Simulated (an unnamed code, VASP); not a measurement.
# HfSc (Hf-Sc stack, (100) layers): VASP beside the unnamed code, part 2 of 2

Aim: how closely do two programs agree when they are given the same cell, functional and k mesh? The cell is taken from a series of runs on this material, whose earlier steps may have relaxed, scaled, displaced or heated it; both programs get it as it stands.

VASP 6.6.1 and the unnamed code.

So far: Starting point; VASP: zone-centre phonons, LDA.

### 3. The unnamed code: zone-centre phonons, LDA

Level of this step: the unnamed code beside VASP: Kohn-Sham DFT, plane waves, LDA (unnamed code).

The unnamed code runs on its PAW soft_1 files.

The same cell, functional (in two slightly different forms), mesh and smearing now go to the unnamed code, which takes its cutoff from its data sets.

Input file input.yaml:

```yaml
crystal:
  lattice:
    - [2.9694554087, 0.0, 0.0]
    - [0.0, 2.9694554087, 0.0]
    - [0.0, 0.0, 28.4434864415]
  atoms:
    - { symbol: Hf, position: [0.0, 0.0, 0.1983762877] }
    - { symbol: Sc, position: [0.5, 0.5, 0.2699819084] }
  periodic: [true, true, false]
kpoints:
  mp_grid: { grid: [6, 6, 1] }
hamiltonian:
  xc: lda
  pseudopotentials: { kind: paw, paw: { folder: soft_1 }, xc_functional: pbe }
scf:
  occupations: { method: methfessel_paxton, width: 0.2 }
output:
  eigenvalues: true
phonons:
  method: dfpt
  qmesh: [2, 2, 1]
  temperatures: { t_max: 1000, t_step: 50 }
  qpath:
    path: [[0.0, 0.0, 0.0], [0.0, 0.5, 0.0], [0.5, 0.5, 0.0], [0.0, 0.0, 0.0]]
    npoints: 10
```

The run is started by

```
> dft run input.yaml --threads 8 --pin off --max-ram 20480MiB --backend cpu --events-out ev --progress --plain --runs-dir out
```

Numbers of over 12 decimals in the logs are rounded to 6 here.

Output:

```text
Engine: dft, aarch64-unknown-linux-gnu
Pseudopotentials: kind: paw
Pseudopotential: Hf, paw, valence charge 26, recommended cutoff 420 eV (normal), soft_1/Hf.paw
Pseudopotential: Sc, paw, valence charge 11, recommended cutoff 420 eV (normal), soft_1/Sc.paw
Functional definition: SPW92
  exchange = slater_x
  correlation = pw_c
Crystal: 2 atoms, lattice volume = 250.805 Å³
Basis set: ecut = 420 eV, 4755 PW (Γ), exchange–correlation on 40×40×384 points (8 copies of the dense FFT grid, shifted against one another)
Bands: 23, of which v1, the nominal top of the filled ones, is band 19 counted from 1 (18 counted from 0)
Symmetry: 8 space group operations
k-points: 10 of 36
Non-local potential: Hf, projectors of the file, l = 0: 3, l = 1: 2, l = 2: 2, l = 3: 3
Non-local potential: Sc, projectors of the file, l = 0: 3, l = 1: 2, l = 2: 3, l = 3: 1
PAW form: soft (Blöchl's): semilocal exchange-correlation on the pseudo side does not see the compensation charge
PAW frozen core: Hf, regenerated for the run's functional, and the local potential with it (the file was generated under x = pbe(κ = 0.804, μ = 0.219515), c = pbe(β = 0.066725))
PAW frozen core: Sc, regenerated for the run's functional, and the local potential with it (the file was generated under x = pbe(κ = 0.804, μ = 0.219515), c = pbe(β = 0.066725))
PAW one-centre angular grid: Hf, 590 points (default); XC on 64 Gauss nodes
PAW one-centre angular grid: Sc, 590 points (default); XC on 64 Gauss nodes
Initial density: superposition of atomic densities (neutral atoms: chi_scale 0, normalization atom)
Initial wavefunctions: pseudopotential atomic-orbital guess
Functional: x = slater, c = lda
SCF iter   1: F=—  HF=-17567.626048 eV  |F-HF|=—  |Δ(HF+E_count)|=         —  Δρ=2.65e-2  dr2=1.25e1  ethr=3.10e-3  ⟨swp⟩=9.3  Hψ=1414  notcnv=0
preconditioner: auto → LDOS  [insulator: Δε(μ)=0.242 eV  Ē_g=9.788 eV  σ=0.200 eV  W_gap=0.72  n_scr=16 (ndim 8)  ℏωp=10.7 eV  f_vac=0.749  D(μ)=2.06/eV (n_scr^D=10)  ε∞_Penn≈2.2  β→1.0]
SCF iter   2: F=—  HF=-17565.863240 eV  |F-HF|=—  |Δ(HF+E_count)|=    1.76e0  S|Δr|=    0.00e0  Δρ=2.68e-2  dr2=9.57e0  ethr=3.10e-3  ⟨swp⟩=5.4  Hψ=671  notcnv=0
SCF iter   3: F=—  HF=-17564.863049 eV  |F-HF|=—  |Δ(HF+E_count)|=    1.00e0  S|Δr|=    0.00e0  Δρ=7.81e-3  dr2=1.30e0  ethr=3.10e-3  ⟨swp⟩=4.3  Hψ=701  notcnv=0
SCF iter   4: F=—  HF=-17564.683737 eV  |F-HF|=—  |Δ(HF+E_count)|=   1.79e-1  S|Δr|=    0.00e0  Δρ=2.91e-3  dr2=7.19e-2  ethr=3.10e-3  ⟨swp⟩=3.1  Hψ=387  notcnv=0
SCF iter   5: F=—  HF=-17564.682660 eV  |F-HF|=—  |Δ(HF+E_count)|=   1.08e-3  S|Δr|=    0.00e0  Δρ=1.04e-3  dr2=1.10e-2  ethr=1.94e-4  ⟨swp⟩=2.8  Hψ=415  notcnv=0
SCF iter   6: F=—  HF=-17564.682966 eV  |F-HF|=—  |Δ(HF+E_count)|=   3.06e-4  S|Δr|=    0.00e0  Δρ=6.65e-4  dr2=2.18e-3  ethr=2.98e-5  ⟨swp⟩=3.2  Hψ=496  notcnv=0
SCF iter   7: F=—  HF=-17564.682942 eV  |F-HF|=—  |Δ(HF+E_count)|=   2.41e-5  S|Δr|=    0.00e0  Δρ=3.00e-4  dr2=8.33e-4  ethr=5.89e-6  ⟨swp⟩=2.9  Hψ=437  notcnv=0
SCF iter   8: F=—  HF=-17564.682914 eV  |F-HF|=—  |Δ(HF+E_count)|=   2.71e-5  S|Δr|=    0.00e0  Δρ=1.57e-4  dr2=4.23e-4  ethr=2.25e-6  ⟨swp⟩=2.3  Hψ=401  notcnv=0
SCF iter   9: F=—  HF=-17564.682890 eV  |F-HF|=—  |Δ(HF+E_count)|=   2.48e-5  S|Δr|=    0.00e0  Δρ=4.56e-5  dr2=1.96e-5  ethr=1.14e-6  ⟨swp⟩=2.6  Hψ=304  notcnv=0
SCF iter  10: F=—  HF=-17564.682881 eV  |F-HF|=—  |Δ(HF+E_count)|=   8.86e-6  S|Δr|=    0.00e0  Δρ=2.23e-5  dr2=1.68e-6  ethr=5.28e-8  ⟨swp⟩=2.9  Hψ=438  notcnv=0
SCF iter  11: F=—  HF=-17564.682881 eV  |F-HF|=—  |Δ(HF+E_count)|=   2.21e-7  S|Δr|=    0.00e0  Δρ=1.03e-5  dr2=2.96e-7  ethr=4.53e-9  ⟨swp⟩=2.6  Hψ=438  notcnv=0
SCF iter  12: F=—  HF=-17564.682881 eV  |F-HF|=—  |Δ(HF+E_count)|=   1.43e-8  S|Δr|=    0.00e0  Δρ=3.67e-6  dr2=7.04e-8  ethr=8.00e-10  ⟨swp⟩=3.5  Hψ=523  notcnv=0
SCF iter  13: F=—  HF=-17564.682881 eV  |F-HF|=—  |Δ(HF+E_count)|=   1.48e-8  S|Δr|=    0.00e0  Δρ=1.41e-6  dr2=6.22e-9  ethr=1.90e-10  ⟨swp⟩=2.3  Hψ=426  notcnv=0
SCF iter  14: F=—  HF=-17564.682881 eV  |F-HF|=—  |Δ(HF+E_count)|=   5.05e-9  S|Δr|=    0.00e0  Δρ=5.38e-7  dr2=8.83e-10  ethr=1.68e-11  ⟨swp⟩=3.5  Hψ=481  notcnv=0
SCF iter  15: F=—  HF=-17564.682881 eV  |F-HF|=—  |Δ(HF+E_count)|=   2.48e-9  S|Δr|=    0.00e0  Δρ=2.37e-7  dr2=1.93e-10  ethr=2.39e-12  ⟨swp⟩=2.8  Hψ=470  notcnv=0
SCF iter  16: F=—  HF=-17564.682881 eV  |F-HF|=—  |Δ(HF+E_count)|=  2.00e-10  S|Δr|=    0.00e0  Δρ=6.27e-8  dr2=1.54e-11  ethr=1.00e-12  ⟨swp⟩=3.4  Hψ=499  notcnv=0
SCF iter  17: F=-17564.682881 eV  HF=-17564.682881 eV  |F-HF|=1.13e-10  |Δ(HF+E_count)|=  6.91e-11  S|Δr|=    0.00e0  Δρ=2.73e-8  dr2=1.86e-12  ethr=1.00e-12  ⟨swp⟩=12.0  Hψ=1900  notcnv=0
SCF 1 converged in 17 iterations: F = -17564.682881 eV  dr2 = 1.86e-12
  greatest PAW one-centre occupation: 0.998 electrons in one spin orbital (limit 2), on the Sc atom at site 1 (counted from 0), in its partial waves of l = 0
phonons: the bands overlap, so this run is a metal and interpolates without the dipole-dipole term. If the crystal is really an insulator or semiconductor, its LO-TO splitting is missing
NSCF: frozen V_eff on 10 k-points
NSCF: frozen V_eff on 16 k-points
DFPT response loops at q = (0, 0, 0) (fractional): preconditioner auto → none (partly filled bands, converged f_vac=0.760); β = 0.50; Broyden in place of MSR1
NSCF: frozen V_eff on 32 k-points
DFPT response loops at q = (0, -0.5, 0) (fractional): mixed as the last ones told, above
NSCF: frozen V_eff on 32 k-points
DFPT response loops at q = (-0.5, -0.5, 0) (fractional): mixed as the last ones told, above
SCF converged after 17 iterations
Stability not checked: this state was not tested for a lower state beside it, because cold or Methfessel-Paxton smearing, or corrected tetrahedra, fill the levels in a way that the test cannot read (fill_not_monotonic; see scf.lower_state_search)
Free energy (F): -17564.682881 eV
Harris-Foulkes:  -17564.682881 eV  (|F-HF|=1.13e-10)
Internal energy: -17564.668893 eV  (E = F + TS)
E sigma→0 (E₀):  -17564.679384 eV
Entropy (-TS):   -0.013988 eV (-6.994 meV/atom)
Fermi energy:    -3.892092 eV
--- Per-component energies (eV) ---
  E_band       = -877.455665
  E_kinetic    = 623.628173
  E_local      = -90928.896759  (includes V_loc(G=0)·N_el)
  E_nonlocal   = 216.967455
  E_hartree    = 44904.896816
  E_xc         = -349.805956
  E_vxc        = -360.596303  (∫ρ·V_xc dr)
  E_paw        = -8397.809582  (= ΣΔE_a)
  E_vpaw       = -238.351999  (= ΣTr[D̂ρ^β])
  E_aug_tail   = 0.000135  (compensation charges beyond the density's cutoff)
  E_ewald      = 36363.588814
  E_core_change = 2.762011  (= ΣΔE_core)
  E_smearing   = -0.013988  (= −TS)
  E_closure    = 0.000000  (closes the sum)
  Σ components = -17564.682881   (vs F -17564.682881, Δ=0.00e0)
--- Band table (eV; the first three rows and the last of 10) ---
  k-point 0: bands = [... 15 lower, -9.1829, -6.7496, -5.2582, -4.1978, -3.3742, -3.0574, -1.2830, -1.2830]
  k-point 1: bands = [... 15 lower, -8.5053, -6.2628, -4.7779, -4.0257, -3.3773, -2.6430, -1.5267, -1.2407]
  k-point 2: bands = [... 15 lower, -7.0475, -5.5952, -3.9512, -3.6309, -3.3182, -2.1299, -1.4145, -1.3799]
  k-point 9: bands = [... 15 lower, -6.2335, -5.3656, -4.5855, -4.5855, -1.3714, -1.3714, -0.3135, 0.1151]
--- Phonons (Γ-DFPT): 4 representative perturbations + reference (Σ response iterations 19) ---
  ASR residual: 2.414e-5 → 0.000e0 eV/Å²; symmetrization residual: 1.338e-5 eV/Å²
  ASR residual per site (eV/Å²): 1.34e-5 2.41e-5
  Γ frequencies (cm⁻¹): 0.00 0.00 0.00 146.60 146.60 236.91
--- Phonons (arbitrary-q DFPT): 3 irreducible q on the 2×2×1 mesh ---
  q = [0.0000, 0.0000, 0.0000] (star 1, of the zone-centre solve; hermiticity 3.61e-6, symmetrization 1.13e-11): -0.00 -0.00 0.00 146.60 146.60 236.91
  q = [0.0000, -0.5000, 0.0000] (star 2, 6 solved perturbations on 16 of 36 k-point pairs; hermiticity 1.17e-6, symmetrization 3.80e-8): 33.18 56.22 71.27 102.22 185.29 239.90
  q = [-0.5000, -0.5000, 0.0000] (star 1, 4 solved perturbations in 52 linear systems a pass and spin channel, the states on 16 of 36 k-point pairs; hermiticity 3.95e-7, symmetrization 1.40e-9): -22.03 137.56 137.56 145.45 273.51 273.51
  sum rule: each row above includes the acoustic sum rule's correction from the zone centre's row sums; it moved no ω² by more than (0.38 cm⁻¹)²
  mesh force constants: q→R imaginary residual 1.94e-17; ASR residual 2.414e-5 → 0.000e0 eV/Å²; symmetrization residual 2.665e-15 eV/Å²
  interpolated dispersion: 31 rows × 6 modes
  density of states and harmonic sums: on the 22×22×1 q-mesh, interpolated from the force constants of a 2×2×1 supercell (no non-analytic term)
  largest difference from the sums on the solved wave vectors: F 1.03e-1 eV, S 1.40e-4 and C_V 3.63e-5 eV/K
  zero-point energy: 0.046486 eV/cell   skipped modes (ω ≤ 0): 50, of them read as no rigid motion or as one in doubt: 47 (5.723e-1 modes/cell left out, lowest -39.81 cm⁻¹)   left out of the sums: 9.64e-2 of the cell's modes: C_V's classical limit lies that fraction below 3 k_B per atom; for a crystal, a wire or a layer, F and S can be off by more, and a phonons.interpolated_qmesh denser along its periods is the remedy for the sampling
```

Elapsed: 26 s, on 8 threads of Arm Neoverse V2, shared host; peak memory 0.95 GiB.

In the SCF lines HF is the Harris–Foulkes energy and dr2 the Hartree energy of the density residual, in eV; the loop may stop once dr2 is under the threshold and the program's other checks hold. Hψ counts applications of the Hamiltonian.

### 4. Side by side

Known differences besides the potentials themselves: the unnamed code cuts the interaction across the vacuum, VASP repeats the sheet with a dipole correction (LDIPOL); VASP's run holds the zone centre alone; the data sets hold 37 valence electrons in the unnamed code (on its PAW soft_1 files) and 21 in VASP; the cutoff is 420 eV in the unnamed code and 500 eV in VASP; VASP's log shows a relativistic correction to its local exchange, the unnamed code's none. Total energies have different zeros and are not compared.

Both answers:

```tsv
quantity	unnamed code	VASP	difference
frequency 6 of the sorted lists (cm⁻¹)	236.9	332.5	-95.6
```

That frequency is where the two lists differ most. Here are all the zone-centre modes by rising frequency (cm⁻¹; imaginary ones negative). Three are rigid translations and should lie at zero:

```tsv
program	modes
unnamed code	0.0, 0.0, 0.0, 146.6, 146.6, 236.9
VASP	-87.2, -0.1, -0.1, 147.0, 147.0, 332.5
```

Not compared: the zone-centre modes one by one (VASP has an acoustic mode far from zero). Where the cell holds vacuum, a pressure given here is an average over it and none of the material.

### 5. Results

- difference in frequency 6 of the sorted lists (zone-centre phonons, LDA): -96 cm⁻¹

In words: The difference in frequency 6 of the sorted lists is -96 cm⁻¹ (zone-centre phonons, LDA). The data sets hold unlike numbers of valence electrons (37 in the unnamed code and 21 in VASP), so part of the differences may come from the potentials. What causes the difference of the zone-centre phonons, LDA pair stays open here. 1 further pair of this series is not shown here. Such differences can come from data sets, numerical settings and the points named under the comparisons, not from the functional's error against experiment.

### Going back: the dipole correction in a response run

The run discussed here is shown in an earlier part, not in this one.

The input of VASP's phonon run of HfSc at LDA with ENCUT = 500 combines linear response (IBRION = 8) with the dipole correction (LDIPOL). VASP doesn't warn of that, but in this version the combination can spoil the modes that move atoms along the normal. The modes show it: a free slab can be moved in any direction at no cost, so three of them must be zero, yet only two lie within 10 cm⁻¹ of zero.

The rerun leaves the dipole correction out. Changes to INCAR:

```diff
-LDIPOL = .TRUE.
-IDIPOL = 3
-DIPOL = 0.5 0.5 0.234
-LVHAR = .TRUE.
```

The runs side by side:

| run | LDIPOL |
| --- | --- |
| first run | on |
| rerun | off |
| finite displacements | on |

The modes in cm⁻¹, with imaginary ones negative and each column sorted, so that a row need not be the same vibration throughout:

| no. | first run | rerun | finite displacements | unnamed code, unchanged |
| --- | --- | --- | --- | --- |
| 1 | -87.2 | -0.1 | 0.0 | 0.0 |
| 2 | -0.1 | 0.0 | 0.0 | 0.0 |
| 3 | -0.1 | 0.0 | 0.0 | 0.0 |
| 4 | 147.0 | 147.0 | 146.3 | 146.6 |
| 5 | 147.0 | 147.0 | 146.3 | 146.6 |
| 6 | 332.5 | 237.3 | 237.2 | 236.9 |

Finite displacements (IBRION = 6) are an independent check, and do work with the dipole correction. Row by row, the rerun and that check differ by at most 0.7 cm⁻¹. The first run was on 2 MPI ranks of Intel Xeon Platinum 8559C (Emerald Rapids), shared host. The new runs used another build of VASP 6.6.1, on 2 MPI ranks of AMD EPYC (Zen 4) in a virtual machine, shared host.

Row by row, the first run and the rerun differ most at no. 1 (-87.2 against -0.1 cm⁻¹) and no. 6 (332.5 against 237.3 cm⁻¹). Row by row, the rerun and the unnamed code differ by at most 0.5 cm⁻¹. The new values replace the first ones. The other numbers above are still those of the first settings.

[Lines on the potential files, build, host, timing and source positions are cut from VASP's logs without a mark.]

[Logs are printed without paths, hosts, clocks, repeated set-up lines and the standing remarks that a program may print on its own settings, such as how far it seeks lower states.]

[Hosts, paths, dates, database ids (printed as entryN), source tags and the programs' standing remarks are cut or masked in the printed files.]

[VASP runs that did not converge can be left out without a line of their own.]
